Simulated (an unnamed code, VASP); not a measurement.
# CsPbBr3 in two plane-wave programs

Wanted: the spread between two codes on one cell, functional and k mesh. The cell is taken from a series of runs on this material, whose earlier steps may have relaxed, scaled, displaced or heated it; both programs get it as it stands.

Program: the unnamed code. Level of theory: plane waves, with VASP 6.6.1 beside it; G0W0 gap at PBE. Results are calculated unless marked as measured.

### 1. Set-up

The structure is cubic, space group Pm-3m (No. 221). Conventional cell: a = 5.949 Å, b = 5.949 Å, c = 5.949 Å, α = 90.00°, β = 90.00°, γ = 90.00°. Nearest to Cs lie 12 Br at 4.21 Å. Pb has 6 Br at 2.97 Å nearest. Nearest to Br lie 2 Pb at 2.97 Å and 4 Cs at 4.21 Å. Farther neighbours and most contacts between anions are not listed.

As a file:

```
Cs Pb Br
1.0
     5.94863    0.00000    0.00000
     0.00000    5.94863    0.00000
     0.00000    0.00000    5.94863
Cs Pb Br
1 1 3
Direct
  0.00000 0.00000 0.00000
  0.50000 0.50000 0.50000
  0.50000 0.50000 0.00000
  0.50000 0.00000 0.50000
  0.00000 0.50000 0.50000
```

### 2. VASP: G0W0 gap, PBE

Quasiparticle shifts depend on high empty states and on the cores, so they are the hardest test of two PAW sets.

Lines of VASP's logs that name or quote its potential files are left out.

The run reads the wave functions of an earlier VASP run, which isn't shown here.

Input file INCAR:

```
SYSTEM = CsPbBr3
PREC = Accurate
ENCUT = 300
ISMEAR = 0
SIGMA = 0.01
LREAL = .FALSE.
GGA = PE
NBANDS = 222
ALGO = EVGW0
NELMGW = 1
ENCUTGW = 141.5
NOMEGA = 64
PRECFOCK = Fast
NBANDSGW = 31
LWAVE = .FALSE.
LCHARG = .FALSE.
```

Input file POSCAR:

```
CsPbBr3
1.0
    5.9486308200      0.0000000000      0.0000000000
    0.0000000000      5.9486308200      0.0000000000
    0.0000000000      0.0000000000      5.9486308200
Cs Pb Br
1 1 3
Direct
    0.0000000000      0.0000000000      0.0000000000
    0.5000000000      0.5000000000      0.5000000000
    0.5000000000      0.5000000000      0.0000000000
    0.5000000000      0.0000000000      0.5000000000
    0.0000000000      0.5000000000      0.5000000000
```

Input file KPOINTS:

```
Automatic mesh
0
Gamma
2 2 2
0 0 0
```

Potentials, in the order of the species: Cs_sv_GW, Pb_d_GW and Br_GW (PBE family, release 64).

The run is started by

```sh
$ export OMP_NUM_THREADS=3
$ mpirun -np 1 vasp_std
```

Numbers of over 12 decimals in the logs are rounded to 6 here.

Output:

```text
[banner, memory and clock lines left out]
running    1 mpi-ranks, on    1 nodes
 distrk:  each k-point on    1 cores,    1 groups
 distr:  one band on    1 cores,    1 groups
 Offloading initialized ...    1 GPUs detected
 POSCAR found type information on POSCAR CsPbBr
 POSCAR found :  3 types and       5 ions
|                                                                             |
|           W    W    AA    RRRRR   N    N  II  N    N   GGGG   !!!           |
|           W    W   A  A   R    R  NN   N  II  NN   N  G    G  !!!           |
|           W    W  A    A  R    R  N N  N  II  N N  N  G       !!!           |
|           W WW W  AAAAAA  RRRRR   N  N N  II  N  N N  G  GGG   !            |
|           WW  WW  A    A  R   R   N   NN  II  N   NN  G    G                |
|           W    W  A    A  R    R  N    N  II  N    N   GGGG   !!!           |
|                                                                             |
|     The default for ENCUTGWSOFT is different in this version of VASP.       |
|     please manually set ENCUTGWSOFT =141.5 in the INCAR file.               |
|                                                                             |

 LDA part: xc-table for (Slater+PW92), standard interpolation
 found WAVECAR, reading the header
 POSCAR, INCAR and KPOINTS ok, starting setup
 FFT: planning ... GRIDC
 FFT: planning ... GRID_SOFT
 FFT: planning ... GRID
 reading WAVECAR
 the WAVECAR file was read successfully
 initial charge from wavefunction

 The Fermi energy was updated, please check that it is located mid-gap
 values below the HOMO (VB) or above the LUMO (CB) will cause erroneous energies
 E-fermi :   1.4628

 calculate exact exchange contribution
 the WAVEDER file was read successfully
|                                                                             |
|           W    W    AA    RRRRR   N    N  II  N    N   GGGG   !!!           |
|           W    W   A  A   R    R  NN   N  II  NN   N  G    G  !!!           |
|           W    W  A    A  R    R  N N  N  II  N N  N  G       !!!           |
|           W WW W  AAAAAA  RRRRR   N  N N  II  N  N N  G  GGG   !            |
|           WW  WW  A    A  R   R   N   NN  II  N   NN  G    G                |
|           W    W  A    A  R    R  N    N  II  N    N   GGGG   !!!           |
|                                                                             |
|     Automatic setting of frequency mesh for GW failed. Frequency mesh       |
|     properly not suitable for determining QP energies. Consider             |
|     increasing number of kpoints.                                           |
|                                                                             |

energies w=
    0.000    0.000    1.444    0.000    2.885    0.000    4.321    0.000
    5.748    0.000    7.164    0.000    8.568    0.000    9.957    0.000
   11.331    0.000   12.688    0.000   14.027    0.000   15.350    0.000
[... 10 lines left out ...]
   85.888    0.000   90.481    0.000   95.641    0.000  101.487    0.000
  108.172    0.000  115.897    0.000  124.930    0.000  135.641    0.000
  148.544    0.000  164.387    0.000  184.295    0.000  210.042    0.000
 responsefunction array rank=     840
 LDA part: xc-table for (Slater+PW92), standard interpolation

 allocating  64 responsefunctions rank=   840
 shmem allocating  64 responsefunctions rank=   840
 response function shared by NCSHMEM nodes    1
 Doing            64  frequencies on each core in blocks of            64
NQ=   1    0.0000    0.0000    0.0000,
|.........|.........|.........|.........|.........|.........|.........|.........
 performed        128000 updates of chi_q(r,r)
[... 10 lines left out ...]
|.........|.........|.........|.........|.........|.........|.........|.........
 performed        622000 updates of chi_q(r,r)
 total number of BLAS operations       3267.15 Gflops
 resolving degeneracies of screened two electron integrals

 calculate QP shifts <psi_nk| G(iteration)W_0 |psi_nk>: iteration 1
 entering main loop
```

Parts of OUTCAR (step 2):

```text
ion  position               nearest neighbor table
   1  0.000  0.000  0.000-
   2  0.500  0.500  0.500-   3 2.97   4 2.97   5 2.97   3 2.97   4 2.97   5 2.97
   3  0.500  0.500  0.000-   2 2.97   2 2.97
   4  0.500  0.000  0.500-   2 2.97   2 2.97
   5  0.000  0.500  0.500-   2 2.97   2 2.97

  LATTYP: Found a simple cubic cell.
 ALAT       =     5.9486308200

 Subroutine GETGRP returns: Found 48 space group operations
 (whereof 48 operations were pure point group operations)

The static configuration has the point symmetry O_h .

 Found      4 irreducible k-points:

   k-points           NKPTS =      4   k-points in BZ     NKDIM =      8   number of bands    NBANDS=    222

   dimension x,y,z NGX =    36 NGY =   36 NGZ =   36
   dimension x,y,z NGXF=    72 NGYF=   72 NGZF=   72

   ENCUT  =  300.0 eV  22.05 Ry    4.70 a.u.   8.40  8.40  8.40*2*pi/ulx,y,z

   NELECT =      46.0000    total number of electrons

  energy-cutoff  :      300.00
  volume of cell :      210.50
      direct lattice vectors                 reciprocal lattice vectors
     5.948630820  0.000000000  0.000000000     0.168105910  0.000000000  0.000000000
     0.000000000  5.948630820  0.000000000     0.000000000  0.168105910  0.000000000
     0.000000000  0.000000000  5.948630820     0.000000000  0.000000000  0.168105910

 k-points in reciprocal lattice and weights: Automatic mesh
   0.00000000  0.00000000  0.00000000       0.125
   0.50000000  0.00000000  0.00000000       0.375
   0.50000000  0.50000000  0.00000000       0.375
   0.50000000  0.50000000  0.50000000       0.125

 E-fermi :   1.4628

 QP shifts <psi_nk| G(iteration)W_0 |psi_nk>: iteration 1
 for sc-GW calculations column KS-energies equals QP-energies in previous step
 and V_xc(KS)=  KS-energies - (<T + V_ion + V_H > + <T+V_H+V_ion>^1  + <V_x>^1)
 k-point   1 :       0.0000    0.0000    0.0000
  band No.  KS-energies  QP-energies   sigma(KS)   V_xc(KS)     V^pw_x(r,r')   Z            occupation Imag(sigma)
    ...
     20      -1.1909      -2.4764     -13.7877     -12.1649     -16.2044       0.7921       2.0000       0.6312
     21      -1.0901      -2.2913     -13.9413     -12.4251     -16.3102       0.7923       2.0000       0.6146
     22      -1.0901      -2.2913     -13.9413     -12.4251     -16.3102       0.7923       2.0000       0.6146
     23      -1.0901      -2.2913     -13.9413     -12.4251     -16.3102       0.7923       2.0000       0.6146
     24       3.8533       4.3212      -5.4135      -5.9630      -2.4511       0.8513       0.0000      -0.4597
     25       5.0188       5.6695      -5.4430      -6.2070      -2.5599       0.8516       0.0000      -0.4672
     26       5.0188       5.6695      -5.4430      -6.2070      -2.5599       0.8516       0.0000      -0.4672
     27       5.7457       6.5262      -6.1563      -7.0794      -3.1476       0.8456       0.0000      -0.4864
    ...

 k-point   2 :       0.5000    0.0000    0.0000
  band No.  KS-energies  QP-energies   sigma(KS)   V_xc(KS)     V^pw_x(r,r')   Z            occupation Imag(sigma)
    ...
     20      -1.3087      -2.6115     -13.5049     -11.8647     -15.8827       0.7943       2.0000       0.6307
     21      -1.1838      -2.4286     -13.7784     -12.2083     -16.1596       0.7929       2.0000       0.6230
     22      -1.1838      -2.4286     -13.7784     -12.2083     -16.1596       0.7929       2.0000       0.6230
     23      -0.6167      -1.8046     -14.3432     -12.8548     -16.2882       0.7981       2.0000       0.5323
     24       3.2314       3.8499      -9.2958     -10.0456      -6.4175       0.8249       0.0000      -0.4987
     25       5.2708       5.9561      -6.0699      -6.8796      -3.1036       0.8463       0.0000      -0.4847
     26       5.8728       6.3698      -5.6364      -6.2226      -2.5979       0.8478       0.0000      -0.5026
     27       5.9377       6.8319      -9.5327     -10.6147      -6.4074       0.8264       0.0000      -0.6232
    ...

 k-point   3 :       0.5000    0.5000    0.0000
  band No.  KS-energies  QP-energies   sigma(KS)   V_xc(KS)     V^pw_x(r,r')   Z            occupation Imag(sigma)
    ...
     20      -1.3989      -2.7439     -13.4976     -11.8034     -15.9003       0.7939       2.0000       0.6396
     21      -1.3397      -2.5874     -14.3026     -12.7311     -16.6682       0.7940       2.0000       0.6089
     22      -0.7444      -1.9315     -14.1386     -12.6368     -16.4943       0.7904       2.0000       0.5989
     23       0.0292      -1.1081     -14.3762     -12.9613     -16.0156       0.8038       2.0000       0.4764
     24       2.7818       3.3481      -8.9651      -9.6502      -6.1335       0.8267       0.0000      -0.4743
     25       2.7818       3.3481      -8.9651      -9.6502      -6.1335       0.8267       0.0000      -0.4743
     26       5.5307       6.3570      -9.4498     -10.4519      -6.4026       0.8246       0.0000      -0.5863
     27       6.0024       6.9989      -6.2080      -7.3862      -3.1609       0.8457       0.0000      -0.5014
    ...

 k-point   4 :       0.5000    0.5000    0.5000
  band No.  KS-energies  QP-energies   sigma(KS)   V_xc(KS)     V^pw_x(r,r')   Z            occupation Imag(sigma)
    ...
     20      -0.7335      -1.9193     -14.1644     -12.6640     -16.5240       0.7904       2.0000       0.5990
     21      -0.7335      -1.9193     -14.1644     -12.6640     -16.5240       0.7904       2.0000       0.5990
     22      -0.7335      -1.9193     -14.1644     -12.6640     -16.5240       0.7904       2.0000       0.5990
     23       0.6555      -0.4286     -14.4764     -13.1325     -15.8733       0.8067       2.0000       0.4347
     24       2.2701       2.7843      -8.4385      -9.0587      -5.6123       0.8290       0.0000      -0.4584
     25       2.2701       2.7843      -8.4385      -9.0587      -5.6123       0.8290       0.0000      -0.4584
     26       2.2701       2.7843      -8.4385      -9.0587      -5.6123       0.8290       0.0000      -0.4584
     27       5.3477       5.9626      -5.4581      -6.1822      -2.4109       0.8491       0.0000      -0.4800
    ...
```

### 3. The unnamed code: G0W0 gap, PBE

The unnamed code runs on its default PAW (the set named soft_2) files.

The same cell, functional and mesh now go to the unnamed code, which takes its cutoff from its data sets.

Input file input.yaml:

```yaml
crystal:
  lattice:
    - [5.94863082, 0.0, 0.0]
    - [0.0, 5.94863082, 0.0]
    - [0.0, 0.0, 5.94863082]
  atoms:
    - { symbol: Cs, position: [0.0, 0.0, 0.0] }
    - { symbol: Pb, position: [0.5, 0.5, 0.5] }
    - { symbol: Br, position: [0.5, 0.5, 0.0] }
    - { symbol: Br, position: [0.5, 0.0, 0.5] }
    - { symbol: Br, position: [0.0, 0.5, 0.5] }
kpoints:
  mp_grid: { grid: [2, 2, 2] }
hamiltonian:
  xc: pbe
scf:
  occupations: { method: fixed }
gw:
  n_empty_bands: 199
  ecut_chi: 141.5
  qp_bands: [v2, c2]
  qp_kpoints: [[0.5, 0.5, 0.5], [0.0, 0.0, 0.0]]
  screening: { model: contour_deformation }
```

The run is started by

```sh
$ dft run input.yaml --threads 4 --pin off --max-ram 14745MiB --backend cpu --events-out ev --progress --plain --runs-dir out
```

Output:

```text
Engine: dft, aarch64-unknown-linux-gnu
Pseudopotentials: kind: paw
Pseudopotential: Cs, paw, valence charge 9, recommended cutoff 420 eV (normal), Cs.paw
Pseudopotential: Pb, paw, valence charge 14, recommended cutoff 420 eV (normal), Pb.paw
Pseudopotential: Br, paw, valence charge 7, recommended cutoff 420 eV (normal), Br.paw
[... 23 lines left out ...]
SCF iter   2: F=—  HF=-25932.645574 eV  |F-HF|=—  |Δ(HF+E_count)|=   1.15e-2  Δρ=1.79e-3  dr2=7.35e-3  ethr=1.00e-4  ⟨swp⟩=2.8  Hψ=191  notcnv=0  defer=10
SCF iter   3: F=—  HF=-25932.644074 eV  |F-HF|=—  |Δ(HF+E_count)|=   1.50e-3  Δρ=3.76e-4  dr2=3.64e-4  ethr=1.67e-5  ⟨swp⟩=2.8  Hψ=159  notcnv=0  defer=10
SCF iter   4: F=—  HF=-25932.644071 eV  |F-HF|=—  |Δ(HF+E_count)|=   2.85e-6  Δρ=4.83e-5  dr2=7.68e-6  ethr=8.27e-7  ⟨swp⟩=2.2  Hψ=186  notcnv=0  defer=10
SCF iter   5: F=—  HF=-25932.644075 eV  |F-HF|=—  |Δ(HF+E_count)|=   3.37e-6  Δρ=7.53e-6  dr2=2.99e-7  ethr=1.75e-8  ⟨swp⟩=2.2  Hψ=178  notcnv=0  defer=10
SCF iter   6: F=-25932.644075 eV  HF=-25932.644075 eV  |F-HF|=8.83e-9  |Δ(HF+E_count)|=   1.02e-7  Δρ=1.70e-6  dr2=1.18e-8  ethr=2.27e-10  ⟨swp⟩=11.8  Hψ=557  notcnv=0
SCF 1 converged in 6 iterations: F = -25932.644075 eV  dr2 = 1.18e-8
  greatest PAW one-centre occupation: 0.983 electrons in one spin orbital (limit 2), on the Pb atom at site 1 (counted from 0), in its partial waves of l = 2
NSCF: frozen V_eff on 4 k-points
G₀W₀ screening: q 1/4
[... further progress lines ...]
SCF converged after 6 iterations
Free energy (F): -25932.644075 eV
Harris-Foulkes:  -25932.644075 eV  (|F-HF|=8.83e-9)
Internal energy: -25932.644075 eV  (E = F + TS)
E sigma→0 (E₀):  -25932.644075 eV
Fermi energy:    3.291879 eV
--- Per-component energies (eV) ---
  E_band       = -254.442217
  E_kinetic    = 830.257307
  E_local      = -2704.348247  (includes V_loc(G=0)·N_el)
  E_nonlocal   = 591.122910
  E_hartree    = 991.550849
  E_xc         = -1190.459377
  E_vxc        = -571.411367  (∫ρ·V_xc dr)
  E_paw        = -22208.063732  (= ΣΔE_a)
  E_vpaw       = -383.164790  (= ΣTr[D̂ρ^β])
  E_aug_tail   = 0.000041  (compensation charges beyond the density's cutoff)
  E_ewald      = -2242.703825
  E_smearing   = -0.000000  (= −TS)
  E_closure    = -0.000000  (closes the sum)
  Σ components = -25932.644075   (vs F -25932.644075, Δ=0.00e0)
--- Band table (eV) ---
  k-point 0: bands = [... 18 lower, 1.4345, 1.5358, 1.5358, 1.5358, 6.4842, 7.6459, 7.6459, 8.3701, ... 1 higher]
  k-point 1: bands = [... 18 lower, 1.3168, 1.4420, 1.4420, 2.0125, 5.8669, 7.8990, 8.5101, 8.5718, ... 1 higher]
  k-point 2: bands = [... 18 lower, 1.2262, 1.2842, 1.8809, 2.6622, 5.4170, 5.4170, 8.1643, 8.6311, ... 1 higher]
  k-point 3: bands = [... 18 lower, 1.8917, 1.8917, 1.8917, 3.2919, 4.9051, 4.9051, 4.9051, 7.9729, ... 1 higher]
--- G₀W₀: contour deformation, 6 samples at zero and on the imaginary axis and 1 off it, 8 q-points, 199 empty bands' worth ---
  eigenvalues of the whole cell's RPA ε∞ on this k-mesh (on a slab, of 1 + 4πα/V) = 9.9120, 9.9120, 9.9120; static W/v taken at q = 0 is 0.100888
  bands read: the sum over 221 bands ends inside a degenerate multiplet in 3 slots, whose members it reads at an even weight; the widest, k=3: bands 220 to 222 (counted from 1) at 2/3 each
    ik  band        ε_KS         Σx   Σc(E_QP)       V_xc       Z   E_QP_lin       E_QP  E_QP is
     0    21      1.5358   -19.2203     3.1233   -15.3349  0.7228     0.7497     0.7737  root
     0    22      1.5358   -19.2203     3.1233   -15.3349  0.7228     0.7497     0.7737  root
     0    23      6.4842    -3.5187    -3.3870    -7.0335  0.7953     6.6125     6.6120  root
     0    24      7.6459    -3.2740    -3.3674    -6.9221  0.7939     7.9289     7.9266  root
     3    21      1.8917   -19.5617     3.1035   -15.6943  0.7258     1.1045     1.1279  root
     3    22      3.2919   -19.8484     1.8606   -17.5781  0.7499     2.8772     2.8822  root
     3    23      4.9051    -7.6128    -3.4109   -11.5474  0.7686     5.4374     5.4288  root
     3    24      4.9051    -7.6128    -3.4109   -11.5474  0.7686     5.4374     5.4288  root
```

Wall time 17 s (4 threads of Arm Neoverse V1, shared host); peak memory 0.95 GiB.

In the SCF lines HF is the Harris–Foulkes energy and dr2 the Hartree energy of the density residual, in eV; the loop may stop once dr2 is under the threshold and the program's other checks hold. Hψ counts applications of the Hamiltonian.

### 4. Side by side

Known differences besides the potentials themselves: fixed occupations in the unnamed code, narrow Gaussian smearing in VASP; the data sets hold 44 valence electrons in the unnamed code (on its default PAW (the set named soft_2) files) and 46 in VASP; the cutoff is 420 eV in the unnamed code and 300 eV in VASP; VASP leaves aspherical gradient terms in its spheres out (LASPH is not set), the unnamed code keeps them; the unnamed code integrates over frequency by contour deformation, VASP on a grid of NOMEGA points; the unnamed code's G0W0 levels solve the quasiparticle equation, VASP's are linearised. Total energies have different zeros and are not compared.

The two programs side by side:

```csv
quantity,unnamed code,VASP,difference
G0W0 gap on the mesh (eV),2.55,3.21,-0.67
Kohn-Sham gap under it (eV),1.61,1.61,0.00
```

VASP's log warns that its frequency grid doesn't suit quasiparticle energies on this mesh.

### 5. Summary of results

```yaml
difference_in_g0w0_gap_on_the_mesh_g0w0_gap_pbe: -0.67 eV
```

What this shows: The difference in G0W0 gap on the mesh is -0.67 eV (G0W0 gap, PBE). The data sets hold unlike numbers of valence electrons (44 in the unnamed code and 46 in VASP), so part of the differences comes from the potentials. Part of the difference in the G0W0 gap can come from VASP's linearised levels. Such differences can come from data sets, numerical settings and the points named under the comparisons, not from the functional's error against experiment.

### Going back to the frequency grid

One thing was left open. The log of VASP's run of step 2 says:

```text
|     Automatic setting of frequency mesh for GW failed. Frequency mesh       |
|     properly not suitable for determining QP energies. Consider             |
|     increasing number of kpoints.                                           |
```

The input set NOMEGA = 64 and nothing else about the grid, which reaches 210 eV with a spacing of 1.37 eV near 10 eV. Its first step, 1.44 eV, is too large beside a starting gap of 1.61 eV. The warning suggests more k points, but the grid itself can be refined on the same mesh. A coarse grid also brings a wide broadening, because the default CSHIFT goes as OMEGAMAX/NOMEGA, and that shifts the quasiparticle levels.

The cure is more frequencies, with the end of the grid's dense part (OMEGAMAX) set by hand. CSHIFT is fixed as well, or the broadening would change with every grid. After a fresh ground state and empty bands, the GW step runs with these changes:

```diff
-NBANDS = 222
+NBANDS = 224
-NOMEGA = 64
+NOMEGA = 384
+MAXMEM = 1400
+OMEGAMAX = 30
+CSHIFT = 0.2
```

MAXMEM only caps each rank's memory. NBANDS is rounded up to a multiple of the ranks. Started by `mpirun -np 32 vasp_std`, it gives these band edges in OUTCAR:

```text
 k-point   4 :       0.5000    0.5000    0.5000
  band No.  KS-energies  QP-energies   sigma(KS)   V_xc(KS)     V^pw_x(r,r')   Z            occupation Imag(sigma)
    ...
     23       0.6555      -0.1158     -14.1667     -13.1325     -15.8733       0.7459       2.0000       0.0424
     24       2.2701       2.4372      -8.8395      -9.0587      -5.6123       0.7622       0.0000      -0.0536
```

The series that tests it:

| run | NOMEGA | OMEGAMAX (eV) | CSHIFT (eV) | spacing near 10 eV (eV) | grid warning | gap (eV) |
| --- | --- | --- | --- | --- | --- | --- |
| first run | 64 | default | default | 1.37 | yes | 3.213 |
| the same again | 64 | default | default | 1.37 | yes | 3.213 |
| test | 192 | 30 | 0.4 | 0.30 | no | 2.573 |
| test | 192 | 30 | 0.2 | 0.30 | no | 2.543 |
| rerun | 384 | 30 | 0.2 | 0.15 | no | 2.553 |

Doubling the grid from 192 to 384 points moves the gap by 10 meV, and the warning is gone. Halving the broadening from 0.4 to 0.2 eV moves it by 30 meV. That leaves about 0.04 eV of doubt from the frequency integration. The first run was on 1 × NVIDIA H100 80GB HBM3 (shared with other runs) with 1 MPI rank × 3 threads of AMD EPYC 7R13 (Zen 3), shared host. The new runs used another build of VASP 6.6.1, on 32 MPI ranks of AMD EPYC (Zen 4) in a virtual machine, shared host.

The quasiparticle gap on this mesh is 2.55 eV, not 3.21 eV: the first grid put it 0.66 eV (26 %) too high. The GW correction to the starting gap is +0.94 eV in place of +1.60 eV. Anything else that rests on VASP's first quasiparticle levels still carries the first grid's error. The reruns keep the bands, response cutoff and k mesh of the first, so they say nothing about convergence in those.

Beside the unnamed code, whose run is unchanged:

| quantity (eV) | unnamed code | VASP, first | VASP, rerun | difference, first | difference, rerun |
| --- | --- | --- | --- | --- | --- |
| G0W0 gap | 2.55 | 3.21 | 2.55 | -0.67 | -0.01 |

The two programs' G0W0 gaps were 0.67 eV apart, and now are 0.01 eV apart. Most of the first difference came from VASP's frequency grid.

[Lines on the potential files, build, host, timing and source positions are cut from VASP's logs without a mark.]

[Logs are printed without paths, hosts, clocks, repeated set-up lines and the standing remarks that a program may print on its own settings, such as how far it seeks lower states.]

[Hosts, paths, dates, database ids (printed as entryN), source tags and the programs' standing remarks are cut or masked in the printed files.]
